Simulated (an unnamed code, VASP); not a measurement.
# BP in two plane-wave programs, part 2 of 3

Aim: how closely do two programs agree when they are given the same cell, functional and k mesh? The cell is taken from a series of runs on this material, whose earlier steps may have relaxed, scaled, displaced or heated it; both programs get it as it stands.

VASP 6.6.1 and the unnamed code.

So far: The starting structure; VASP: zone-centre phonons, LDA, pair 1.

## (3) the unnamed code: zone-centre phonons, LDA, pair 1

Level of this step: the unnamed code beside VASP: Kohn-Sham DFT, plane waves, LDA (unnamed code).

The unnamed code runs on its PAW soft_1 files.

The same cell, functional (in two slightly different forms) and mesh now go to the unnamed code, which takes its cutoff from its data sets.

The input, input.yaml:

```yaml
crystal:
  lattice:
    - [3.1790750675, 0.0, 0.0]
    - [-1.5895375337, 2.8082229644, 0.0]
    - [0.0, 0.0, 23.8]
  atoms:
    - { symbol: B, position: [0.3341124193, 0.6682248386, 0.4201680672] }
    - { symbol: P, position: [0.6658875807, 0.3317751614, 0.4201680672] }
  periodic: [true, true, false]
kpoints:
  mp_grid: { grid: [12, 12, 1] }
hamiltonian:
  xc: lda
  pseudopotentials: { kind: paw, paw: { folder: soft_1 }, xc_functional: pbe }
scf:
  occupations: { method: fixed }
output:
  eigenvalues: true
phonons:
  method: dfpt
```

Run with:

```console
$ dft run input.yaml --threads 4 --pin off --max-ram 16384MiB --backend cpu --events-out ev --progress --plain --runs-dir out
```

Numbers of over 12 decimals in the logs are rounded to 6 here.

Log:

```text
Warning: crystal.symmetry: narrowed to the stabiliser of the run's FFT grids — unitary ops 4 → 2. A phonons.method: dfpt run fills in the rows of the dynamical matrix that it does not solve by its symmetry operations, which is exact only for operations that map its FFT grids onto themselves: filled in by any other, the frequencies could depend on the order in which like atoms are typed, or, by more than the grids' own error, on where the crystal sits among the grids' points. Excluded: 2 operations. The run can therefore solve more perturbations, solve them on more k-points, or both, and cost more. [rest of the remark cut]
Engine: dft, aarch64-unknown-linux-gnu
Pseudopotentials: kind: paw
Pseudopotential: B, paw, valence charge 3, recommended cutoff 420 eV (normal), soft_1/B.paw
Pseudopotential: P, paw, valence charge 5, recommended cutoff 420 eV (normal), soft_1/P.paw
Functional definition: SPW92
  exchange = slater_x
  correlation = pw_c
Crystal: 2 atoms, lattice volume = 212.476 Å³
Basis set: ecut = 420 eV, 4199 PW (Γ), exchange–correlation on 48×48×320 points (8 copies of the dense FFT grid, shifted against one another)
Bands: 8, of which v1, the nominal top of the filled ones, is band 4 counted from 1 (3 counted from 0)
Symmetry: 4 space group operations
k-points: 43 of 144 (irreducible under 2 space group operations, time reversal used)
Non-local potential: B, projectors of the file, l = 0: 2, l = 1: 2, l = 2: 1
Non-local potential: P, projectors of the file, l = 0: 2, l = 1: 2, l = 2: 1
PAW form: soft (Blöchl's): semilocal exchange-correlation on the pseudo side does not see the compensation charge
PAW frozen core: B, regenerated for the run's functional, and the local potential with it (the file was generated under x = pbe(κ = 0.804, μ = 0.219515), c = pbe(β = 0.066725))
PAW frozen core: P, regenerated for the run's functional, and the local potential with it (the file was generated under x = pbe(κ = 0.804, μ = 0.219515), c = pbe(β = 0.066725))
PAW one-centre angular grid: B, 110 points (default); XC on 64 Gauss nodes
PAW one-centre angular grid: P, 110 points (default); XC on 64 Gauss nodes
Initial density: superposition of atomic densities (neutral atoms: chi_scale 0, normalization atom)
Initial wavefunctions: pseudopotential atomic-orbital guess
Functional: x = slater, c = lda
SCF iter   1: F=—  HF=-876.453123 eV  |F-HF|=—  |Δ(HF+E_count)|=         —  Δρ=3.10e-2  dr2=2.50e0  ethr=3.10e-3  ⟨swp⟩=7.8  Hψ=3240  notcnv=0  defer=82
preconditioner: auto → none  [insulator: Δε(μ)=0.131 eV  Ē_g=11.932 eV  n_scr=10 (ndim 8)  ℏωp=7.2 eV  f_vac=0.770  ε∞_Penn≈1.4]
SCF iter   2: F=—  HF=-875.663369 eV  |F-HF|=—  |Δ(HF+E_count)|=   7.90e-1  Δρ=1.23e-2  dr2=3.03e-1  ethr=3.10e-3  ⟨swp⟩=4.8  Hψ=1306  notcnv=0  defer=80
SCF iter   3: F=—  HF=-875.578396 eV  |F-HF|=—  |Δ(HF+E_count)|=   8.50e-2  Δρ=4.75e-3  dr2=2.98e-2  ethr=3.10e-3  ⟨swp⟩=2.4  Hψ=813  notcnv=0  defer=82
SCF iter   4: F=—  HF=-875.571696 eV  |F-HF|=—  |Δ(HF+E_count)|=   6.70e-3  Δρ=2.12e-3  dr2=6.21e-3  ethr=3.72e-4  ⟨swp⟩=2.6  Hψ=590  notcnv=0  defer=85
SCF iter   5: F=—  HF=-875.570323 eV  |F-HF|=—  |Δ(HF+E_count)|=   1.37e-3  Δρ=3.17e-4  dr2=1.14e-4  ethr=7.76e-5  ⟨swp⟩=2.7  Hψ=621  notcnv=0  defer=86
SCF iter   6: F=—  HF=-875.570275 eV  |F-HF|=—  |Δ(HF+E_count)|=   4.75e-5  Δρ=9.70e-5  dr2=1.92e-5  ethr=1.43e-6  ⟨swp⟩=3.0  Hψ=689  notcnv=0  defer=86
SCF iter   7: F=—  HF=-875.570269 eV  |F-HF|=—  |Δ(HF+E_count)|=   6.42e-6  Δρ=1.34e-5  dr2=4.64e-7  ethr=2.40e-7  ⟨swp⟩=2.7  Hψ=545  notcnv=0  defer=86
SCF iter   8: F=—  HF=-875.570262 eV  |F-HF|=—  |Δ(HF+E_count)|=   6.83e-6  Δρ=9.60e-7  dr2=3.07e-9  ethr=5.80e-9  ⟨swp⟩=3.0  Hψ=628  notcnv=0  defer=86
SCF iter   9: F=—  HF=-875.570262 eV  |F-HF|=—  |Δ(HF+E_count)|=   1.31e-9  Δρ=4.14e-7  dr2=4.23e-10  ethr=3.84e-11  ⟨swp⟩=3.6  Hψ=683  notcnv=0  defer=86
SCF iter  10: F=-875.570262 eV  HF=-875.570262 eV  |F-HF|=9.89e-12  |Δ(HF+E_count)|=  1.02e-10  Δρ=8.65e-8  dr2=1.80e-11  ethr=1.25e-12  ⟨swp⟩=18.5  Hψ=4228  notcnv=0
SCF 1 converged in 10 iterations: F = -875.570262 eV  dr2 = 1.80e-11
  greatest PAW one-centre occupation: 0.763 electrons in one spin orbital (limit 2), on the P atom at site 1 (counted from 0), in its partial waves of l = 0
DFPT response loops at Γ: preconditioner auto → none (the input reference at scf.mixing.eps_inf says where Resta's filter doesn't serve); β = 0.50; Broyden in place of MSR1
SCF converged after 10 iterations
Free energy (F): -875.570262 eV
Harris-Foulkes:  -875.570262 eV  (|F-HF|=9.89e-12)
Internal energy: -875.570262 eV  (E = F + TS)
E sigma→0 (E₀):  -875.570262 eV
Fermi energy:    -5.317505 eV
--- Per-component energies (eV) ---
  E_band       = -90.608394
  E_kinetic    = 117.609521
  E_local      = -3529.262336  (includes V_loc(G=0)·N_el)
  E_nonlocal   = 42.454122
  E_hartree    = 1694.203211
  E_xc         = -103.861549
  E_vxc        = -98.472133  (∫ρ·V_xc dr)
  E_paw        = -601.470071  (= ΣΔE_a)
  E_vpaw       = -11.344033  (= ΣTr[D̂ρ^β])
  E_aug_tail   = 0.000008  (compensation charges beyond the density's cutoff)
  E_ewald      = 1504.593647
  E_core_change = 0.163186  (= ΣΔE_core)
  E_smearing   = -0.000000  (= −TS)
  E_closure    = -0.000000  (closes the sum)
  Σ components = -875.570262   (vs F -875.570262, Δ=0.00e0)
--- Band table (eV; the first three rows and the last of 43) ---
  k-point 0: bands = ["-18.9526", "-9.5028", "-7.0933", "-6.8861", "-1.5630 (-1.5631°)", "-0.8437 (-0.8437°)", "-0.6254", "-0.2483"]
  k-point 1: bands = ["-18.8501", "-9.3901", "-7.6283", "-7.0809", "-1.4481 (-1.4481°)", "-0.9007 (-0.9007°)", "-0.2126", "-0.1196"]
  k-point 2: bands = ["-18.5457", "-9.0546", "-8.8790", "-7.5333", "-1.3038 (-1.3038°)", "-0.9676 (-0.9677°)", "0.2611", "0.8882"]
  k-point 42: bands = ["-16.3361", "-12.4897", "-10.7323", "-6.5693", "-3.1285", "0.5874", "1.6485", "1.7203"]
  ° read free of the cell's end (the report's vacuum.weakly_bound_levels)
--- Phonons (Γ-DFPT): 6 representative perturbations + reference, on 43 of 144 k-points (Σ response iterations 21) ---
  ASR residual: 1.800e-4 → 0.000e0 eV/Å²; symmetrization residual: 6.775e-7 eV/Å²
  The last average, over the group as it would stand without the narrowing to the FFT grids, took up to 1.668e-7 eV/Å² of the zone centre's force constants
  ASR residual per site (eV/Å²): 1.80e-4 1.18e-4
  Γ frequencies (cm⁻¹): 0.00 0.00 0.00 325.99 938.95 950.74
  non-analytic LO–TO correction: not included (Born effective charges unavailable; polar crystals: no LO–TO splitting at Γ)
```

Wall time 11 s (4 threads of Arm Neoverse V1, shared host); peak memory 0.55 GiB.

## (4) Differences

Known differences besides the potentials themselves: the two LDA forms differ slightly; fixed occupations in the unnamed code, narrow Gaussian smearing in VASP; the unnamed code cuts the interaction across the vacuum, VASP repeats the sheet with a dipole correction (LDIPOL); the cutoff is 420 eV in the unnamed code and 500 eV in VASP; VASP's log shows a relativistic correction to its local exchange, the unnamed code's none. Total energies have different zeros and are not compared.

The two programs side by side:

| quantity | unnamed code | VASP | difference |
| --- | --- | --- | --- |
| frequency 1 of the sorted lists (cm⁻¹) | 0.0 | -188.3 | +188.3 |

That frequency is where the two lists differ most. Here are all the zone-centre modes by rising frequency (cm⁻¹; imaginary ones negative). Three are rigid translations and should lie at zero:

| program | modes |
| --- | --- |
| unnamed code | 0.0, 0.0, 0.0, 326.0, 939.0, 950.7 |
| VASP | -188.3, -0.1, 0.0, 330.5, 936.0, 948.0 |

Not compared: the zone-centre modes one by one (VASP has an acoustic mode far from zero). Where the cell holds vacuum, a pressure given here is an average over it and none of the material.

## (5) VASP: zone-centre phonons, LDA, pair 2

Second derivatives magnify differences that forces hide, and they need a tight electronic threshold.

The input, INCAR:

```
SYSTEM = BP
PREC = Accurate
ENCUT = 500
EDIFF = 1E-08
NELM = 120
ISMEAR = 0
SIGMA = 0.01
LREAL = .FALSE.
ALGO = Normal
GGA = CA
NBANDS = 10
LORBIT = 11
LWAVE = .FALSE.
LCHARG = .FALSE.
ISIF = 2
LDIPOL = .TRUE.
IDIPOL = 3
DIPOL = 0.5 0.5 0.42
LVHAR = .TRUE.
IBRION = 8
LASPH = .TRUE.
GGA_COMPAT = .FALSE.
EFERMI = MIDGAP
NELMDL = -8
KPAR = 2
```

The input, POSCAR:

```
BP
1.0
    3.2744473195      0.0000000000      0.0000000000
   -1.6372236597      2.7531597690      0.0000000000
    0.0000000000      0.0000000000     23.8000000000
B P
1 1
Direct
    0.3321463753      0.6642927506      0.4201680672
    0.6678536247      0.3357072494      0.4201680672
```

The input, KPOINTS:

```
Automatic mesh
0
Gamma
12 12 1
0 0 0
```

The projector-augmented-wave data sets are B and P (LDA family, release 64).

Run with:

```console
$ mpirun -np 2 vasp_std
```

Log:

```text
[... set-up lines as in an earlier step ...]
 entering main loop
       N       E                     dE             d eps       ncg     rms          rms(c)
DAV:   1     0.494916712817E+02    0.49492E+02   -0.24439E+03   860   0.502E+02
DAV:   2    -0.930988384899E+01   -0.58802E+02   -0.50276E+02  1242   0.922E+01
DAV:   3    -0.142002107365E+02   -0.48903E+01   -0.48869E+01  1272   0.379E+01
DAV:   4    -0.142483493509E+02   -0.48139E-01   -0.48134E-01  1420   0.424E+00
[...]
DAV:  25    -0.133162499585E+02   -0.35979E-07   -0.16888E-10  1256   0.636E-05    0.279E-05
DAV:  26    -0.133162499842E+02   -0.25744E-07   -0.18454E-10   920   0.455E-05    0.979E-06
DAV:  27    -0.133162499854E+02   -0.11853E-08    0.12280E-11  1138   0.117E-05
   1 F= -.13316250E+02 E0= -.13316250E+02  d E =0.000000E+00
 Linear response reoptimize wavefunctions to high precision
DAV:   1    -0.133162499852E+02    0.19429E-09    0.15619E-11   968   0.108E-05
DAV:   2    -0.133162499852E+02   -0.15689E-10    0.22200E-11  1420   0.136E-06
 Linear response DOF=           6
 Linear response progress:
[...]
RMM:  11    -0.449650671709E-01    0.81750E-07    0.20515E-08  1809   0.924E-05    0.299E-05
RMM:  12    -0.449651252908E-01   -0.58120E-07    0.21416E-08  1866   0.716E-05    0.107E-05
RMM:  13    -0.449651339160E-01   -0.86252E-08    0.37562E-08  1871   0.533E-05    0.628E-06
 first order change of Fermi-energy  -0.40622E-01
 force on displaced ion       2 direction 2 :  -0.000 -25.782   0.000
 Linear response progress:
  Degree of freedom:   6/  6
       N       E                     dE             d eps       ncg     rms          rms(c)
RMM:   1    -0.696344469272E-01   -0.69634E-01    0.36924E-03  1913   0.111E+00
RMM:   2    -0.698378642246E-01   -0.20342E-03   -0.65082E-04  1625   0.176E-01    0.106E-01
RMM:   3    -0.689703251185E-01    0.86754E-03   -0.68925E-04  1544   0.102E-01    0.597E-02
RMM:   4    -0.689656319762E-01    0.46931E-05   -0.16318E-04  1659   0.498E-02    0.236E-02
[...]
RMM:  20    -0.694933368205E-01   -0.41935E-07    0.59422E-09  1689   0.449E-05    0.248E-07
RMM:  21    -0.694933531948E-01   -0.16374E-07   -0.11289E-08  1662   0.441E-05    0.190E-07
RMM:  22    -0.694933539635E-01   -0.76873E-09   -0.88738E-09  1678   0.440E-05    0.238E-07
 first order change of Fermi-energy   0.64048E-01
 force on displaced ion       2 direction 3 :  -0.000  -0.001  -8.405
 Linear response finished
```

From OUTCAR (step 5):

```text
  Total       -2.4075636     -0.6860571     -0.0081541     -0.0000000      0.0000000      0.0000000
  in kB      -17.9780248     -5.1230013     -0.0608894     -0.0000000      0.0000000      0.0000000
  external PRESSURE =      -7.7206385 kB  Pullay stress =       0.0000000 kB

 POSITION                                       TOTAL-FORCE (eV/Angst)
 -----------------------------------------------------------------------------------
      0.00000      1.82890     10.00000         0.000000      0.001774      0.000000
      1.63722      0.92426     10.00000        -0.000000     -0.001774      0.000000
 -----------------------------------------------------------------------------------
    total drift:                                0.000001     -0.000027      0.000002

[... 1 part as in an earlier step ...]

[... 1 further part left out ...]
```

## (6) the unnamed code: zone-centre phonons, LDA, pair 2

The same cell, functional (in two slightly different forms) and mesh now go to the unnamed code, which takes its cutoff from its data sets.

The cell is taken from a series of runs on this material, whose earlier steps may have relaxed, scaled, displaced or heated it; both programs get it as it stands.

input.yaml, the sections that differ from step 3:

```yaml
crystal:
  lattice:
    - [3.2744473195, 0.0, 0.0]
    - [-1.6372236597, 2.753159769, 0.0]
    - [0.0, 0.0, 23.8]
  atoms:
    - { symbol: B, position: [0.3321463753, 0.6642927506, 0.4201680672] }
    - { symbol: P, position: [0.6678536247, 0.3357072494, 0.4201680672] }
  periodic: [true, true, false]
# kpoints, hamiltonian, scf, output, phonons: as in step 3
```

Run with:

```console
$ dft run input.yaml --threads 4 --pin off --max-ram 16384MiB --backend cpu --events-out ev --progress --plain --runs-dir out
```

Log:

```text
[...]
Crystal: 2 atoms, lattice volume = 214.559 Å³
Basis set: ecut = 420 eV, 4227 PW (Γ), exchange–correlation on 48×48×320 points (8 copies of the dense FFT grid, shifted against one another)
Bands: 8, of which v1, the nominal top of the filled ones, is band 4 counted from 1 (3 counted from 0)
Symmetry: 4 space group operations
[...]
E sigma→0 (E₀):  -875.550900 eV
Fermi energy:    -5.344460 eV
[...]
--- Band table (eV; the first three rows and the last of 43) ---
[...]
° read free of the cell's end (the report's vacuum.weakly_bound_levels)
[...]
ASR residual: 9.039e-5 → 0.000e0 eV/Å²; symmetrization residual: 1.050e-6 eV/Å²
[...]
ASR residual per site (eV/Å²): 9.04e-5 6.94e-5
  Γ frequencies (cm⁻¹): 0.00 0.00 0.00 329.46 916.20 937.94
[...]
[key lines of the parts left out:]
SCF converged after 10 iterations
Free energy (F): -875.550900 eV
```

It took 10 s on 4 threads of Arm Neoverse V1, shared host; peak memory 0.55 GiB.

## (7) Differences

The two programs side by side:

| quantity | unnamed code | VASP | difference |
| --- | --- | --- | --- |
| frequency 1 of the sorted lists (cm⁻¹) | 0.0 | -185.5 | +185.5 |

That frequency is where the two lists differ most. Here are all the zone-centre modes by rising frequency (cm⁻¹; imaginary ones negative). Three are rigid translations and should lie at zero:

| program | modes |
| --- | --- |
| unnamed code | 0.0, 0.0, 0.0, 329.5, 916.2, 937.9 |
| VASP | -185.5, -0.1, -0.1, 332.7, 913.3, 935.2 |

Not compared: the zone-centre modes one by one (VASP has an acoustic mode far from zero). Where the cell holds vacuum, a pressure given here is an average over it and none of the material.

## A fault in the set-up: the dipole correction in a response run

The input of VASP's phonon run in step 5 combines linear response (IBRION = 8) with the dipole correction (LDIPOL). VASP doesn't warn of that, but in this version the combination can spoil the modes that move atoms along the normal. The modes show it: a free slab can be moved in any direction at no cost, so three of them must be zero, yet only two lie within 10 cm⁻¹ of zero.

The rerun leaves the dipole correction out. Changes to INCAR:

```diff
-LDIPOL = .TRUE.
-IDIPOL = 3
-DIPOL = 0.5 0.5 0.42
-LVHAR = .TRUE.
```

The runs side by side:

| run | LDIPOL |
| --- | --- |
| first run | on |
| rerun | off |
| finite displacements | on |

The modes in cm⁻¹, with imaginary ones negative and each column sorted, so that a row need not be the same vibration throughout:

| no. | first run | rerun | finite displacements | unnamed code, unchanged |
| --- | --- | --- | --- | --- |
| 1 | -185.5 | -0.1 | 0.0 | 0.0 |
| 2 | -0.1 | -0.1 | 0.0 | 0.0 |
| 3 | -0.1 | 0.0 | 0.0 | 0.0 |
| 4 | 332.7 | 330.2 | 330.3 | 329.5 |
| 5 | 913.3 | 913.3 | 913.3 | 916.2 |
| 6 | 935.2 | 935.2 | 935.3 | 937.9 |

Finite displacements (IBRION = 6) are an independent check, and do work with the dipole correction. Row by row, the rerun and that check differ by at most 0.2 cm⁻¹. Differences are taken before rounding. The first run was on 2 MPI ranks of AMD EPYC 9R05 (Zen 5), shared host. The new runs used another build of VASP 6.6.1, on 2 MPI ranks of AMD EPYC (Zen 3) in a virtual machine, shared host.

Other runs of this study shared this setting, and were rerun too (modes are numbered from the lowest):

| run | quantity | first | rerun |
| --- | --- | --- | --- |
| LDA phonon run, first cell vector 3.179 Å | mode 1 (cm⁻¹) | -188.3 | -0.1 |
|  | mode 4 (cm⁻¹) | 330.5 | 326.8 |

Row by row, the first run and the rerun differ most at no. 1 (-185.5 against -0.1 cm⁻¹). Row by row, the rerun and the unnamed code differ by at most 2.9 cm⁻¹. These values supersede the first ones. Other numbers and conclusions above still rest on the first settings, and may be off too.

(Continued in part 3 of 3.)

[Lines on the potential files, build, host, timing and source positions are cut from VASP's logs without a mark.]

[Logs are printed without paths, hosts, clocks, repeated set-up lines and the standing remarks that a program may print on its own settings, such as how far it seeks lower states.]

[Hosts, paths, dates, database ids (printed as entryN), source tags and the programs' standing remarks are cut or masked in the printed files.]

[VASP runs that did not converge can be left out without a line of their own.]
